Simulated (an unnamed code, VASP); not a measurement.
# YbAs: VASP beside the unnamed code, part 2 of 2

Aim: how closely do two programs agree when they are given the same cell, functional and k mesh?

VASP 6.6.1 and the unnamed code.

So far. Step 2 (VASP: single point, PBEsol): The run ends at a pressure of -4.22 GPa.

## (3) the unnamed code: single point, PBEsol

Level of this step: the unnamed code beside VASP: Kohn-Sham DFT, plane waves, PBEsol (unnamed code).

The unnamed code runs on its default PAW (the set named soft_2) files.

The same cell, functional, mesh and smearing now go to the unnamed code, which takes its cutoff from its data sets.

input.yaml reads:

```yaml
crystal:
  lattice:
    - [0.0, 2.849, 2.849]
    - [2.849, 0.0, 2.849]
    - [5.698, 5.698, 0.0]
  atoms:
    - { symbol: Yb, position: [0.0, 0.0, 0.0], spin: 1.0 }
    - { symbol: Yb, position: [0.0, 0.0, 0.5], spin: -1.0 }
    - { symbol: As, position: [0.5, 0.5, 0.25] }
    - { symbol: As, position: [0.5, 0.5, 0.75] }
hamiltonian:
  xc: pbesol
  pseudopotentials: { kind: paw }
magnetization:
  spin_polarized: true
kpoints:
  mp_grid: { grid: [14, 14, 14] }
scf:
  occupations: { method: methfessel_paxton, width: 0.15 }
  n_extra_bands: 8
output:
  forces: true
  stress: true
  eigenvalues: true
```

On the command line:

```
> dft run input.yaml --threads 2 --pin off --max-ram 4608MiB --backend cpu --events-out ev --progress --plain --runs-dir out
```

Some long numbers in the logs are rounded to 6 decimals here.

What it wrote:

```text
Warning: where an SCF of this run starts from atoms to list the orders of its open shells, Yb (site 0, from 0) starts with 0.44 μB on its 4f shell and 0.44 μB on its 5d shell, in the place of the 1.00 μB that the deck gives it: its open shells can hold no more by Hund's first rule. To start from spheres of the given moment, type scf.initial_density.shell_occupations: []
Warning: where an SCF of this run starts from atoms to list the orders of its open shells, Yb (site 1, from 0) starts with -0.44 μB on its 4f shell and -0.44 μB on its 5d shell, in the place of the -1.00 μB that the deck gives it: its open shells can hold no more by Hund's first rule. To start from spheres of the given moment, type scf.initial_density.shell_occupations: []
scf.n_extra_bands = 8 over 39 filled bands (N_el = 78.0): the run solves 47 bands
Engine: dft, aarch64-unknown-linux-gnu
Pseudopotentials: kind: paw
Pseudopotential: Yb, paw, valence charge 24, recommended cutoff 420 eV (normal), Yb.paw
Pseudopotential: As, paw, valence charge 15, recommended cutoff 420 eV (normal), As.paw
Functional definition: PBEsol
  exchange = pbesol_x
  correlation = pbesol_c
Crystal: 4 atoms, lattice volume = 92.499 Å³
Basis set: ecut = 420 eV, 1779 PW (Γ), exchange–correlation on 54×54×108 points (8 copies of the dense FFT grid, shifted against one another)
Bands: 47, of which v1, the nominal top of the filled ones, is band 39 counted from 1 (38 counted from 0)
Symmetry: 12 space group operations
Space group: R-3m (ITA 166), of the structure as read, at distance tolerance 4.5e-5 Å
Magnetic group: BNS 166.102 (UNI 1332), of the structure as read, at distance tolerance 4.5e-5 Å
k-points: 288 of 2744
Non-local potential: Yb, projectors of the file, l = 0: 3, l = 1: 2, l = 2: 2, l = 3: 3
Non-local potential: As, projectors of the file, l = 0: 2, l = 1: 2, l = 2: 3, l = 3: 1
PAW form: soft (Blöchl's): semilocal exchange-correlation on the pseudo side does not see the compensation charge
PAW frozen core: Yb, regenerated for the run's functional, and the local potential with it (the file was generated under x = pbe(κ = 0.804, μ = 0.219515), c = pbe(β = 0.066725))
PAW frozen core: As, regenerated for the run's functional, and the local potential with it (the file was generated under x = pbe(κ = 0.804, μ = 0.219515), c = pbe(β = 0.066725))
PAW one-centre angular grid: Yb, 590 points (default); XC on 64 Gauss nodes
PAW one-centre angular grid: As, 590 points (default); XC on 64 Gauss nodes
Initial density: superposition of atomic densities (chi_scale 0.1, normalization cell)
Starting moments: Σ|m| = 2 μB on 2 of 4 sites
Starting magnetic order: antiferromagnet; a translation exchanges its spin sublattices: spin-degenerate at every k-point
Initial wavefunctions: pseudopotential atomic-orbital guess
Functional: x = pbesol(κ = 0.804, μ = 0.123457), c = pbesol(β = 0.046)
iter 1 solved again at ethr=2.60e-3 eV; its pass at ethr=3.10e-3 eV (dr2=2.02e0 eV) is discarded
SCF iter   1: F=—  HF=-36983.989451 eV  |F-HF|=—  |Δ(HF+E_count)|=         —  Δρ=2.97e-2 (↑2.97e-2 ↓2.97e-2)  dr2=2.03e0  dr2_m=3.49e-1  M=0.000 μB ∫|m|=0.451 μB  β_m=0.30  ethr=2.60e-3  ⟨swp⟩=1.0  Hψ=62278  notcnv=0
Mixer restart at iter 1: flushing history
preconditioner: auto → Kerker (q_TF=auto, 2.652 Å⁻¹)  [metal: Δε(μ)=0.001 eV  Ē_g=10.733 eV  σ=0.150 eV  W_gap=0.00  n_scr=28 (ndim 8)  ℏωp=28.4 eV  f_vac=0.000  D(μ)=6.95/eV (n_scr^D=90)]
spin=Collinear: Kerker preconditioning applied to the charge; magnetization (m = ρ↑ − ρ↓) channel mixes plain (no charge-response kernel on spin).
SCF iter   2: F=—  HF=-36983.968142 eV  |F-HF|=—  |Δ(HF+E_count)|=   2.13e-2  Δρ=1.93e-2 (↑1.93e-2 ↓1.93e-2)  dr2=7.56e-1  dr2_m=1.97e-1  M=0.000 μB ∫|m|=0.400 μB  β_m=0.44  ethr=2.60e-3  ⟨swp⟩=3.1  Hψ=21869  notcnv=0  defer=3
SCF iter   3: F=—  HF=-36983.874568 eV  |F-HF|=—  |Δ(HF+E_count)|=   9.36e-2  Δρ=1.33e-2 (↑1.33e-2 ↓1.33e-2)  dr2=5.78e-1  dr2_m=4.68e-2  M=0.000 μB ∫|m|=0.340 μB  β_m=0.46  ethr=9.70e-4  ⟨swp⟩=2.6  Hψ=27624  notcnv=0  defer=466
SCF iter   4: F=—  HF=-36983.783027 eV  |F-HF|=—  |Δ(HF+E_count)|=   9.15e-2  Δρ=2.33e-3 (↑2.33e-3 ↓2.33e-3)  dr2=2.49e-2  dr2_m=2.88e-4  M=0.000 μB ∫|m|=0.233 μB  β_m=0.63  ethr=7.41e-4  ⟨swp⟩=2.9  Hψ=24056  notcnv=0  defer=573
SCF iter   5: F=—  HF=-36983.783639 eV  |F-HF|=—  |Δ(HF+E_count)|=   6.11e-4  Δρ=2.20e-3 (↑2.20e-3 ↓2.20e-3)  dr2=7.57e-3  dr2_m=7.90e-4  M=0.000 μB ∫|m|=0.184 μB  β_m=0.82  ethr=3.19e-5  ⟨swp⟩=2.3  Hψ=27497  notcnv=0  defer=543
SCF iter   6: F=—  HF=-36983.793128 eV  |F-HF|=—  |Δ(HF+E_count)|=   9.49e-3  Δρ=2.15e-3 (↑2.15e-3 ↓2.15e-3)  dr2=1.68e-3  dr2_m=3.55e-3  M=0.000 μB ∫|m|=0.120 μB  β_m=0.91  ethr=9.70e-6  ⟨swp⟩=2.0  Hψ=23722  notcnv=0  defer=543
SCF iter   7: F=—  HF=-36983.794859 eV  |F-HF|=—  |Δ(HF+E_count)|=   1.73e-3  Δρ=1.40e-3 (↑1.40e-3 ↓1.40e-3)  dr2=3.95e-4  dr2_m=1.59e-3  M=0.000 μB ∫|m|=0.069 μB  β_m=0.79  ethr=2.15e-6  ⟨swp⟩=2.0  Hψ=24818  notcnv=0  defer=543
SCF iter   8: F=—  HF=-36983.795115 eV  |F-HF|=—  |Δ(HF+E_count)|=   2.57e-4  Δρ=2.95e-4 (↑2.95e-4 ↓2.95e-4)  dr2=3.04e-4  dr2_m=1.49e-6  M=0.000 μB ∫|m|=0.003 μB  β_m=0.90  ethr=5.06e-7  ⟨swp⟩=3.0  Hψ=34114  notcnv=0  defer=543
[...]
iteration 10: the input's own smearing fills from here on; a Gaussian of 0.15 eV has filled iterations ahead of it
[...]
SCF iter  23: F=—  HF=-36983.748554 eV  |F-HF|=—  |Δ(HF+E_count)|=   5.63e-5  S|Δr|=    0.00e0  Δρ=6.99e-5 (↑6.99e-5 ↓6.99e-5)  dr2=1.18e-5  dr2_m=8.52e-9  M=0.000 μB ∫|m|=0.001 μB  β_m=0.50  ethr=1.01e-8  ⟨swp⟩=2.9  Hψ=27280  notcnv=0  defer=536
SCF iter  24: F=—  HF=-36983.748552 eV  |F-HF|=—  |Δ(HF+E_count)|=   2.22e-6  S|Δr|=    0.00e0  Δρ=1.02e-5 (↑1.02e-5 ↓1.02e-5)  dr2=1.15e-7  dr2_m=7.86e-9  M=0.000 μB ∫|m|=0.000 μB  β_m=0.75  ethr=1.01e-8  ⟨swp⟩=2.0  Hψ=16967  notcnv=0  defer=536
SCF iter  25: F=—  HF=-36983.748552 eV  |F-HF|=—  |Δ(HF+E_count)|=   1.22e-7  S|Δr|=    0.00e0  Δρ=1.67e-5 (↑1.67e-5 ↓1.67e-5)  dr2=9.22e-7  dr2_m=5.40e-9  M=0.000 μB ∫|m|=0.000 μB  β_m=0.75  ethr=1.28e-10  ⟨swp⟩=12.1  Hψ=74731  notcnv=0
iter 26 did not close the SCF: its close was put off for a magnetic moment that had not settled (scf_convergence_deferred on its scf_iter line)
SCF iter  26: F=-36983.748552 eV  HF=-36983.748552 eV  |F-HF|=8.01e-8  |Δ(HF+E_count)|=   2.00e-7  S|Δr|=    0.00e0  Δρ=5.25e-6 (↑5.25e-6 ↓5.25e-6)  dr2=7.46e-8  dr2_m=2.44e-9  M=0.000 μB ∫|m|=0.000 μB  β_m=0.87  ethr=1.28e-10  ⟨swp⟩=3.9  Hψ=58620  notcnv=0
iter 27 did not close the SCF: its close was put off for a magnetic moment that had not settled (scf_convergence_deferred on its scf_iter line)
SCF iter  27: F=-36983.748552 eV  HF=-36983.748552 eV  |F-HF|=1.35e-7  |Δ(HF+E_count)|=   1.46e-8  S|Δr|=    0.00e0  Δρ=5.38e-6 (↑5.38e-6 ↓5.38e-6)  dr2=9.59e-8  dr2_m=1.33e-9  M=0.000 μB ∫|m|=0.000 μB  β_m=0.86  ethr=9.57e-11  ⟨swp⟩=3.0  Hψ=49193  notcnv=0
iter 28 did not close the SCF: its close was put off for a magnetic moment that had not settled (scf_convergence_deferred on its scf_iter line)
SCF iter  28: F=-36983.748552 eV  HF=-36983.748552 eV  |F-HF|=3.31e-9  |Δ(HF+E_count)|=   1.11e-8  S|Δr|=    0.00e0  Δρ=7.23e-7 (↑7.23e-7 ↓7.23e-7)  dr2=1.46e-9  dr2_m=1.84e-10  M=0.000 μB ∫|m|=0.000 μB  β_m=0.79  ethr=9.57e-11  ⟨swp⟩=3.1  Hψ=49825  notcnv=0
SCF iter  29: F=-36983.748552 eV  HF=-36983.748552 eV  |F-HF|=6.91e-10  |Δ(HF+E_count)|=  3.42e-10  S|Δr|=    0.00e0  Δρ=3.96e-7 (↑3.96e-7 ↓3.96e-7)  dr2=5.68e-10  dr2_m=7.14e-12  M=0.000 μB ∫|m|=0.000 μB  ethr=1.88e-12  ⟨swp⟩=2.3  Hψ=46306  notcnv=0
SCF 1 converged in 29 iterations: F = -36983.748552 eV  dr2 = 5.68e-10
  greatest PAW one-centre occupation: 1.008 electrons in one spin orbital (limit 2), on the Yb atom at site 1 (counted from 0), in its partial waves of l = 3
WARN: the starting moments were not kept: the SCF closed with an absolute magnetisation of 9.5e-6 μB, where they sum to 2 μB in size (2 sites). That is at most 0.1 of that sum. Measured as dr2_m measures the in/out step, that magnetisation stands 8.7e-11 eV from none, at or under the dr2_threshold of 1.0e-7 eV: it is no larger than a step whose dr2_m would equal this threshold. The system may hold no moment; this SCF [...]
this state was not tested for a lower state beside it, because cold or Methfessel-Paxton smearing, or corrected tetrahedra, fill the levels in a way that the test cannot read (fill_not_monotonic; see scf.lower_state_search)
SCF converged after 29 iterations
Magnetization: 0.0000 μB (39.0000 up, 39.0000 down)
Absolute magnetization: 0.0000 μB (∫|ρ↑−ρ↓|, with the PAW one-centre terms)
Spin contamination: 0.0000 ħ² per cell (⟨S²⟩ above its minimum at these occupations)
Per-site moments (μB) at R_I (Å): [(4.1296788682989396e-6, 1.1752125), (-4.129678868298939e-6, 1.1752125), (-9.527434711385558e-16, 1.1752125), (9.52743524798237e-16, 1.1752125)]
Free energy (F): -36983.748552 eV
Harris-Foulkes:  -36983.748552 eV  (|F-HF|=6.91e-10)
Internal energy: -36983.834303 eV  (E = F + TS)
E sigma→0 (E₀):  -36983.769990 eV
Entropy (-TS):   0.085751 eV (21.438 meV/atom)
Fermi energy:    12.213662 eV
--- Per-component energies (eV) ---
  E_band       = -277.922103
  E_kinetic    = 936.803041
  E_local      = -14633.266898  (includes V_loc(G=0)·N_el)
  E_nonlocal   = -266.597678
  E_hartree    = 6768.155979
  E_xc         = -491.832007
  E_vxc        = -577.625879  (∫ρ·V_xc dr)
  E_paw        = -18037.615923  (= ΣΔE_a)
  E_vpaw       = 726.454632  (= ΣTr[D̂ρ^β])
  E_aug_tail   = 0.000020  (compensation charges beyond the density's cutoff)
  E_ewald      = -11263.672083
  E_core_change = 4.191245  (= ΣΔE_core)
  E_smearing   = 0.085751  (= −TS)
  E_closure    = 0.000000  (closes the sum)
  Σ components = -36983.748552   (vs F -36983.748552, Δ=0.00e0)
--- Forces (eV/Å), atoms counted from 1 ---
  atom   1  Yb    -0.00000000     0.00000000     0.00000000
  atom   2  Yb     0.00000000     0.00000000    -0.00000000
  atom   3  As     0.00000000     0.00000000    -0.00000000
  atom   4  As    -0.00000000    -0.00000000     0.00000000
  max |Σ_I F_I| component: 1.01e-28 eV/Å
--- Stress (GPa, compression-positive) ---
       -0.204515       0.002657      -0.002657
        0.002657      -0.204515      -0.002657
       -0.002657      -0.002657      -0.204515
  P = ⅓ Tr σ = -0.2045 GPa (-2.045 kbar)
--- Band table (eV; the first three rows and the last of 576) ---
  k-point 0 ↑: bands = [... 35 lower, 11.9757, 12.0200, 13.7983, 13.7983, 13.7984, 15.0538, 15.0538, 15.0538, ... 4 higher]
  k-point 1 ↑: bands = [... 35 lower, 11.9756, 12.0196, 13.6231, 13.7142, 13.7142, 15.0961, 15.0961, 15.1250, ... 4 higher]
  k-point 2 ↑: bands = [... 35 lower, 11.9755, 12.0184, 13.2402, 13.5068, 13.5068, 15.1983, 15.1983, 15.2312, ... 4 higher]
  k-point 287 ↓: bands = [... 35 lower, 11.9310, 12.0321, 12.0321, 12.0667, 12.0667, 16.1593, 16.1593, 16.9288, ... 4 higher]
```

Run time: 2.5 min. Hardware: 2 threads of Arm Neoverse V2, shared host; peak memory 1.5 GiB.

Reading the cycles: dr2 is the Hartree energy of the density residual (eV), the measure of convergence; HF is the Harris–Foulkes estimate of the energy, which meets the free energy F at convergence.

The run ends at a pressure of -0.20 GPa.

## (4) Differences

Known differences besides the PAW data sets themselves: the data sets hold 78 valence electrons in the unnamed code (default PAW (the set named soft_2) files) and 58 in VASP; the unnamed code makes its cores anew for this functional, VASP keeps those of its PBE data sets; VASP leaves aspherical gradient terms in its spheres out (LASPH is not set), the unnamed code keeps them. Total energies have different zeros and are not compared.

The two programs side by side:

| quantity | unnamed code | VASP | difference |
| --- | --- | --- | --- |
| pressure (GPa) | -0.20 | -4.22 | +4.02 |

## (5) Further runs

The difference is large enough to ask for its cause, so further runs change the set-up of one program at a time, as the table lists.

| run | difference in pressure (GPa) |
| --- | --- |
| as above | 4.0 |
| cores kept as stored, as VASP does, whose cores stay as stored | 4.0 |

The further unnamed-code run took 2.6 min on 2 threads of Arm Neoverse V2, shared host.

## (6) Summary of results

```
difference in pressure (single point, PBEsol) : 4.0 GPa
```

**Reading.** The difference in pressure is 4.0 GPa (single point, PBEsol), beyond the 1 GPa picked in this series as the mark of a large difference. For single point, PBEsol: no further run halves the difference in pressure; only the unnamed code's side was varied. 3 further runs on this material are not shown. How closely two codes agree says nothing of how well the functional describes the real material.

## Rerun: the electronic cycle stopped too early and LASPH was left off

The run discussed here is shown in an earlier part, not in this one.

The electronic cycle of VASP's single point of YbAs at PBEsol with MAGMOM = 1 -1 0 0 and no LDAUU ended like this:

```text
DAV:  27    -0.227489806617E+02   -0.44324E-04   -0.58393E-04 83728   0.845E-01    0.805E-01
DAV:  28    -0.227489829612E+02   -0.22995E-05   -0.10214E-04 71280   0.114E-01    0.762E-01
DAV:  29    -0.227489827055E+02    0.25570E-06   -0.17435E-06 36736   0.793E-02
```

It met EDIFF = 1e-06 eV while the density's residual, rms(c) in the last column, was still 0.076. EDIFF only tests the change in energy from one step to the next, and that can pause while the density is still moving.

The input of the same run doesn't set LASPH, which is off by default. Inside the PAW spheres, exchange and correlation then miss part of what the density's non-spherical shape contributes. That usually matters most for d and f shells, such as those of Yb, and VASP doesn't warn of it.

The rerun has a tighter EDIFF and turns LASPH on. Its thresholds are tighter too, and the first input is also run with tightened thresholds, to tell their effect from the setting's. Changes to INCAR:

```diff
-EDIFF = 1E-06
+EDIFF = 1E-09
-NELM = 150
+NELM = 300
-KPAR = 4
+KPAR = 16
+LASPH = .TRUE.
```

KPAR shares the k points among the ranks. The runs of the test:

| run | EDIFF (eV) | last rms(c) | LASPH | pressure (GPa) |
| --- | --- | --- | --- | --- |
| first run | 1e-06 | 7.6e-02 | off | -4.22 |
| tighter thresholds | 1e-08 | 3.1e-04 | off | -0.54 |
| test | 1e-08 | 4.1e-04 | on | -0.54 |
| rerun | 1e-09 | 1.6e-04 | on | -0.55 |

The last two rows agree within 0.01 GPa, so these results are converged in these settings to about that. The first run was on 4 MPI ranks of Intel Xeon Platinum 8488C (Sapphire Rapids), shared host. The new runs used another build of VASP 6.6.1, on 16 MPI ranks of AMD EPYC (Zen 4) in a virtual machine, shared host.

The pressure goes from -4.22 to -0.55 GPa. The second row already has most of that change, so it comes mainly from how the first run was converged. The new values replace the first ones. The other numbers above are still those of the first settings.

Beside the unnamed code, whose run is unchanged (differences are the unnamed code less VASP):

| quantity | unnamed code | VASP, first | VASP, rerun | difference, first | difference, rerun |
| --- | --- | --- | --- | --- | --- |
| pressure (GPa), the unnamed code on PAW | -0.20 | -4.22 | -0.55 | +4.02 | +0.34 |

The rerun lies closer to the unnamed code, so VASP's set-up was at least part of the first difference there.

[Lines on the potential files, build, host, timing and source positions are cut from VASP's logs without a mark.]

[Logs are printed without paths, hosts, clocks, repeated set-up lines and the standing remarks that a program may print on its own settings, such as how far it seeks lower states.]

[Hosts, paths, dates, database ids (printed as entryN), source tags and the programs' standing remarks are cut or masked in the printed files.]
